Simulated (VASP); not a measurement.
# N2 in VASP: notebook

Aim: see how the results for N2 move with the level of theory and the settings. Levels: PBE, PBE+D3(BJ), PBEsol. Tasks: relaxation of the atoms, single point.

All numbers are computed with VASP 6.6.1; they aren't measurements. Logs are shortened: lines on timing, memory, paths and dates and some standing lists are left out, and cuts for length are marked.

**1. The molecule as given**

The cell holds a molecule in a box, 2 atoms: a = 10.000 Å, b = 10.500 Å, c = 11.000 Å, α = 90.00°, β = 90.00°, γ = 90.00°.

**2. Relaxation of the atoms, PBE**

INCAR

```
SYSTEM = N
ALGO = Normal ; EDIFF = 1E-7
EDIFFG = -0.005 ; ENCUT = 520
GGA = PE ; IBRION = 2
ISIF = 2 ; ISMEAR = 0
ISYM = 0 ; LASPH = .TRUE.
LCHARG = .FALSE. ; LREAL = .FALSE.
LWAVE = .FALSE. ; NELM = 100
NSW = 90 ; PREC = Accurate
SIGMA = 0.02
```

KPOINTS

```
k-points
0
G
  1 1 1
  0 0 0
```

POSCAR

```
N
1.0
   10.0000000000      0.0000000000      0.0000000000
    0.0000000000     10.5000000000      0.0000000000
    0.0000000000      0.0000000000     11.0000000000
N
2
Direct
    0.5000000000      0.5000000000      0.4500000000
    0.5000000000      0.5000000000      0.5500000000
```

Potentials or basis: VASP PAW PBE potentials, release 64 (N).

Started as:

```
> cat potpaw_PBE.64/N/POTCAR > POTCAR
> mpirun -np 1 vasp_std > vasp.out
```

OUTCAR:

```text
SYSTEM = N
   EDIFF = 1E-7
   EDIFFG = -0.005
   ENCUT = 520
   GGA = PE
   IBRION = 2
   ISIF = 2
   ISMEAR = 0
   ISYM = 0
   LASPH = .TRUE.
   LREAL = .FALSE.
   NELM = 100
   NSW = 90
   PREC = Accurate

 ion  position               nearest neighbor table
   1  0.500  0.500  0.450-   2 1.10
   2  0.500  0.500  0.550-   1 1.10

IMPORTANT INFORMATION: All symmetrisations will be switched off!
NOSYMM: (Re-)initialisation of all symmetry stuff for point group C_1.

----------------------------------------------------------------------------------------

                                     Primitive cell

  volume of cell :    1155.0000

  direct lattice vectors                    reciprocal lattice vectors
    10.000000000  0.000000000  0.000000000     0.100000000  0.000000000  0.000000000
     0.000000000 10.500000000  0.000000000     0.000000000  0.095238095  0.000000000
     0.000000000  0.000000000 11.000000000     0.000000000  0.000000000  0.090909091

  length of vectors
    10.000000000 10.500000000 11.000000000     0.100000000  0.095238095  0.090909091

  position of ions in fractional coordinates (direct lattice)
     0.500000000  0.500000000  0.450000000
     0.500000000  0.500000000  0.550000000

  ion indices of the primitive-cell ions
   primitive index   ion index
                 1           1
                 2           2

----------------------------------------------------------------------------------------

 KPOINTS: k-points

Automatic generation of k-mesh.
 Grid dimensions read from file:
 generate k-points for:    1    1    1

 Generating k-lattice:

  Cartesian coordinates                     Fractional coordinates (reciprocal lattice)
     0.100000000  0.000000000  0.000000000     1.000000000  0.000000000  0.000000000
     0.000000000  0.095238095  0.000000000     0.000000000  1.000000000  0.000000000
     0.000000000  0.000000000  0.090909091     0.000000000  0.000000000  1.000000000

  Length of vectors
     0.100000000  0.095238095  0.090909091

  Shift w.r.t. Gamma in fractional coordinates (k-lattice)
     0.000000000  0.000000000  0.000000000

 Subroutine IBZKPT returns following result:
 ===========================================

 Found      1 irreducible k-points:

 Following reciprocal coordinates:
            Coordinates               Weight
  0.000000  0.000000  0.000000      1.000000
   k-points           NKPTS =      1   k-points in BZ     NKDIM =      1   number of bands    NBANDS=      9
   number of dos      NEDOS =    301   number of ions     NIONS =      2
   total plane-waves  NPLWV = 537600
   dimension x,y,z NGX =    80 NGY =   80 NGZ =   84
   dimension x,y,z NGXF=   160 NGYF=  160 NGZF=  168
   ions per type =               2
   NGX,Y,Z   is equivalent  to a cutoff of  13.30, 12.67, 12.70 a.u.
   NGXF,Y,Z  is equivalent  to a cutoff of  26.60, 25.33, 25.39 a.u.
 SYSTEM =  N
   PREC   = accura    normal or accurate (medium, high low for compatibility)
   ISTART =      0    job   : 0-new  1-cont  2-samecut
   ICHARG =      2    charge: 1-file 2-atom 10-const
   ISPIN  =      1    spin polarized calculation?
   LNONCOLLINEAR =      F non collinear calculations
   LSORBIT =      F    spin-orbit coupling
   LASPH  =      T    aspherical Exc in radial PAW
   ENCUT  =  520.0 eV  38.22 Ry    6.18 a.u.  18.59 19.52 20.45*2*pi/ulx,y,z
   NELM   =    100;   NELMIN=  2; NELMDL= -5     # of ELM steps
   EDIFF  = 0.1E-06   stopping-criterion for ELM
   LREAL  =      F    real-space projection
   EDIFFG = -.5E-02   stopping-criterion for IOM
   NSW    =     90    number of steps for IOM
   IBRION =      2    ionic relax: 0-MD 1-quasi-New 2-CG
   NFREE  =      1    steps in history (QN), initial steepest desc. (CG)
   ISIF   =      2    stress and relaxation
   ISYM   =      0    0-nonsym 1-usesym 2-fastsym
   POTIM  = 0.5000    time-step for ionic-motion
   TEBEG  =    0.0;   TEEND  =   0.0 temperature during run
   PSTRESS=    0.0 pullay stress
   NELECT =      10.0000    total number of electrons
   NUPDOWN=      -1.0000    fix difference up-down
   EMIN   =  10.00;   EMAX   =-10.00  energy-range for DOS
   EFERMI =   0.00;   METHOD = LEGACY
   ISMEAR =     0;   SIGMA  =   0.02  broadening in eV -4-tet -1-fermi 0-gaus
   EFERMI_NEDOS =   21; number of points for ismear=-14 and -15
   IALGO  =     38    algorithm
   IMIX   =      4    mixing-type and parameters
     AMIX     =   0.40;   BMIX     =  1.00
     AMIX_MAG =   1.60;   BMIX_MAG =  1.00
  volume/ion in A,a.u.               =     577.50      3897.16
  Fermi-wavevector in a.u.,A,eV,Ry     =   0.336161  0.635252  1.537517  0.113004
  Thomas-Fermi vector in A             =   1.236311
   LORBIT       =      0    0 simple, 1 ext, 2 COOP (PROOUT), +10 PAW based schemes
   GGA     = PE    functional components
   LHFCALC =     F    Hartree Fock is set to
   AEXX    =    0.0000 exact exchange contribution
   IVDW    =     0    specifies the selected vdW correction
   LEPSILON=     F    determine dielectric tensor
   LRPA    =     F    only Hartree local field effects (RPA)
 conjugate gradient relaxation of ions
 non-spin polarized calculation
 Gauss-broadening in eV      SIGMA  =   0.02
  energy-cutoff  :      520.00
  volume of cell :     1155.00
 maximum number of plane-waves:     31095
 NGX is ok and might be reduce to    80
   NGX = 37   NGY = 39   NGZ = 41

--------------------------------------- Ionic step        1  -------------------------------------------

 number of electron      10.0000002 magnetization

 Free energy of the ion-electron system (eV)
  ---------------------------------------------------
  ext. energy  EPLUGINS =         0.00000000
  ---------------------------------------------------
  free energy    TOTEN  =       -16.63825893 eV

  energy without entropy =      -16.63825893  energy(sigma->0) =      -16.63825893

------------------------ aborting loop because EDIFF is reached ----------------------------------------

  FORCE on cell =-STRESS in cart. coord.  units (eV):
  Direction    XX          YY          ZZ          XY          YZ          ZX
  --------------------------------------------------------------------------------------
  -------------------------------------------------------------------------------------
  Total       -0.0578923     -0.0576125      2.2182767     -0.0000000      0.0000007      0.0000000
  in kB       -0.0803063     -0.0799181      3.0771191     -0.0000000      0.0000010      0.0000001
  external PRESSURE =       0.9722982 kB  Pullay stress =       0.0000000 kB

 VOLUME and BASIS-vectors are now :
 -----------------------------------------------------------------------------
  energy-cutoff  :      520.00
  volume of cell :     1155.00
      direct lattice vectors                 reciprocal lattice vectors
    10.000000000  0.000000000  0.000000000     0.100000000  0.000000000  0.000000000
     0.000000000 10.500000000  0.000000000     0.000000000  0.095238095  0.000000000
     0.000000000  0.000000000 11.000000000     0.000000000  0.000000000  0.090909091
[... 73 lines left out ...]
 POSITION                                       TOTAL-FORCE (eV/Angst)
 -----------------------------------------------------------------------------------
      5.00000      5.25000      4.94275        -0.000000     -0.000000      0.199013
      5.00000      5.25000      6.05725         0.000000      0.000000     -0.199013
 -----------------------------------------------------------------------------------
    total drift:                                0.000000     -0.000000      0.000008

  FREE ENERGIE OF THE ION-ELECTRON SYSTEM (eV)
  ---------------------------------------------------
  free  energy   TOTEN  =       -16.6517126327 eV

  energy  without entropy=      -16.6517126327  energy(sigma->0) =      -16.65171263

[... ionic steps 4 to 8 ...]

--------------------------------------- Ionic step        9  -------------------------------------------

 number of electron      10.0000003 magnetization

------------------------ aborting loop because EDIFF is reached ----------------------------------------

  FORCE on cell =-STRESS in cart. coord.  units (eV):
  Direction    XX          YY          ZZ          XY          YZ          ZX
  --------------------------------------------------------------------------------------
  -------------------------------------------------------------------------------------
  Total       -0.0519746     -0.0517070     -0.0666674      0.0000000      0.0000000      0.0000000
  in kB       -0.0720974     -0.0717262     -0.0924788      0.0000000      0.0000000      0.0000000
  external PRESSURE =      -0.0787675 kB  Pullay stress =       0.0000000 kB

 VOLUME and BASIS-vectors are now :
 -----------------------------------------------------------------------------
  energy-cutoff  :      520.00
  volume of cell :     1155.00
      direct lattice vectors                 reciprocal lattice vectors
    10.000000000  0.000000000  0.000000000     0.100000000  0.000000000  0.000000000
     0.000000000 10.500000000  0.000000000     0.000000000  0.095238095  0.000000000
     0.000000000  0.000000000 11.000000000     0.000000000  0.000000000  0.090909091
[... 37 lines left out ...]
 POSITION                                       TOTAL-FORCE (eV/Angst)
 -----------------------------------------------------------------------------------
      5.00000      5.25000      4.94343         0.000000      0.000000     -0.006117
      5.00000      5.25000      6.05657        -0.000000     -0.000000      0.006117
 -----------------------------------------------------------------------------------
    total drift:                               -0.000000      0.000000     -0.000000

  FREE ENERGIE OF THE ION-ELECTRON SYSTEM (eV)
  ---------------------------------------------------
  free  energy   TOTEN  =       -16.6518445215 eV

  energy  without entropy=      -16.6518445215  energy(sigma->0) =      -16.65184452

--------------------------------------- Ionic step       11  -------------------------------------------

 number of electron      10.0000003 magnetization

 Free energy of the ion-electron system (eV)
  ---------------------------------------------------
  ext. energy  EPLUGINS =         0.00000000
  ---------------------------------------------------
  free energy    TOTEN  =       -16.65184465 eV

  energy without entropy =      -16.65184465  energy(sigma->0) =      -16.65184465

 E-fermi :  -9.9161     XC(G=0):  -0.5295

 val. band max:      -10.0830724911   @ k =   0.0000   0.0000   0.0000
 cond. band min:      -2.0175159285   @ k =   0.0000   0.0000   0.0000
 fundamental gap:      8.0655565626
 Fermi energy:        -9.9161212181

 k-point     1 :       0.0000    0.0000    0.0000
  band No.  band energies     occupation
      1     -28.0700      2.00000
      2     -13.4351      2.00000
      3     -11.4209      2.00000
      4     -11.4209      2.00000
      5     -10.0831      2.00000
      6      -2.0175      0.00000
      7      -2.0174      0.00000
      8      -0.1846      0.00000
      9       0.9704      0.00000

------------------------ aborting loop because EDIFF is reached ----------------------------------------

  FORCE on cell =-STRESS in cart. coord.  units (eV):
  Direction    XX          YY          ZZ          XY          YZ          ZX
  --------------------------------------------------------------------------------------
  -------------------------------------------------------------------------------------
  Total       -0.0525366     -0.0522693     -0.0736777     -0.0000000     -0.0000000      0.0000000
  in kB       -0.0728771     -0.0725062     -0.1022033     -0.0000000     -0.0000000      0.0000000
  external PRESSURE =      -0.0825289 kB  Pullay stress =       0.0000000 kB
[... 10 lines left out ...]
 POSITION                                       TOTAL-FORCE (eV/Angst)
 -----------------------------------------------------------------------------------
      5.00000      5.25000      4.94341        -0.000000      0.000000     -0.002066
      5.00000      5.25000      6.05659         0.000000     -0.000000      0.002066
 -----------------------------------------------------------------------------------
    total drift:                                0.000000     -0.000000     -0.000000

  FREE ENERGIE OF THE ION-ELECTRON SYSTEM (eV)
  ---------------------------------------------------
  free  energy   TOTEN  =       -16.6518446476 eV

  energy  without entropy=      -16.6518446476  energy(sigma->0) =      -16.65184465

 reached required accuracy - stopping structural energy minimisation
```

Wall time 3.5 min (1 thread of Intel Xeon 6975P-C (Granite Rapids), shared host); peak memory 1 GiB.

What came out:

- Free energy: -16.6518 eV
- Energy gained by relaxing: 6.8 meV/atom
- Ionic steps: 11
- Gap between the frontier levels: 8.07 eV

Forces on the atoms (eV/Å):
```
N    0.000  0.000 -0.002
N    0.000  0.000  0.002
```

Step by step:
```tsv
step	energy change (eV)	largest force (eV/Å)	pressure (GPa)
1	0.0000	2.0960	0.10
2	1.6827	14.0386	-0.85
3	-0.0135	0.1990	-0.02
4	-0.0136	0.0095	-0.01
5	-0.0136	0.0302	-0.01
6	-0.0136	0.0253	-0.01
7	-0.0136	0.0104	-0.01
8	-0.0136	0.0091	-0.01
9	-0.0136	0.0081	-0.01
10	-0.0136	0.0061	-0.01
11	-0.0136	0.0021	-0.01
```

Final structure:
```yaml
crystal:
  lattice:
    - [10.00000, 0.00000, 0.00000]
    - [0.00000, 10.50000, 0.00000]
    - [0.00000, 0.00000, 11.00000]
  atoms:
    - { symbol: N, position: [0.50000, 0.50000, 0.44940] }
    - { symbol: N, position: [0.50000, 0.50000, 0.55060] }
```

Levels at points of the mesh, in eV from the valence-band top:
```csv
k point,band 3,band 4,band 5,band 6,band 7,band 8
"(0.00, 0.00, 0.00)",-1.34,-1.34,0.00,8.07,8.07,9.90
```

Caveat: the standard files for N, O and F lose accuracy on very short bonds.

(Part 1 of 2 ends here.)
